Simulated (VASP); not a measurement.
Input of a VASP 6.6.1 run:

Contents of INCAR:

```
SYSTEM = MgO
PREC     = Accurate       ! precision mode
ENCUT    = 600            ! plane-wave cutoff, eV
EDIFF    = 1E-6           ! SCF threshold, eV
ISMEAR   = 0              ! smearing method
SIGMA    = 0.05           ! smearing width, eV
LREAL    = .FALSE.        ! projectors in reciprocal space
LASPH    = .TRUE.         ! aspherical terms in the spheres
NELM     = 120            ! most SCF steps
ALGO     = Normal         ! electronic algorithm
ISIF     = 2              ! what is computed and relaxed
LWAVE    = .FALSE.        ! write WAVECAR
LCHARG   = .TRUE.         ! write CHGCAR
GGA      = CA             ! functional
LELF     = .TRUE.         ! ELF
LVHAR    = .TRUE.       
NBANDS   = 15             ! bands
GGA_COMPAT= .FALSE.
```

File KPOINTS:

```
regular mesh
0
G
  10 10 10
  0 0 0
```

File POSCAR:

```
MgO
1.0
    0.0400340625      2.1351500000      2.1351500000
    2.1351500000      0.0400340625      2.1351500000
    2.1751840625      2.1751840625      0.0000000000
Mg O
1 1
Direct
    0.0000000000      0.0000000000      0.0000000000
    0.5000000000      0.5000000000      0.5000000000
```

Potentials or basis: VASP PAW LDA potentials, release 64 (Mg_sv, O).

The run is started by

```sh
$ cat potpaw_LDA.64/Mg_sv/POTCAR potpaw_LDA.64/O/POTCAR > POTCAR
$ mpirun -np 1 vasp_std > vasp.out
```

(1) What does it give for the pressure?

(2) Estimate the band gap on the k mesh.

## Answers

(1) -11.4 GPa.

(2) 4.14 eV, direct.

Caveat: the cell differs from its parent crystal (strain +0.0375 x Voigt [0, 0, 0, 0, 0, 1]); the cutoff is under 1.25 times the usual one of these potentials, so pressure, stress and relaxed cells hold a basis-set (Pulay) error.

Refining the calculation:

There is a fault in the input of the VASP run above. ENCUT = 600 eV leaves little margin over the default cutoff (ENMAX) of the Mg_sv potential. An incomplete basis shows most in the stress, where it acts as a false pressure (Pulay stress), and so also in a relaxed cell. The usual choice for stresses is about 1.3 times the largest ENMAX.

The run was repeated with this line in the INCAR, all else as before:

```
ENCUT = 650
```

|  | first run | second run |
| --- | --- | --- |
| pressure (GPa) | -11.39 | -11.73 |
| gap on the k mesh (eV) | 4.14 | 4.13 |

With the change the pressure falls by 0.34 GPa. As far as this setting goes, the second run's values are the better ones. The other settings and the input cell are as before, and weren't tested.

Both runs used VASP 6.6.1, the later one in a build with local bug fixes that don't change this comparison. The second took 23 s on one core of an Intel Xeon 6975P-C, on a shared host.
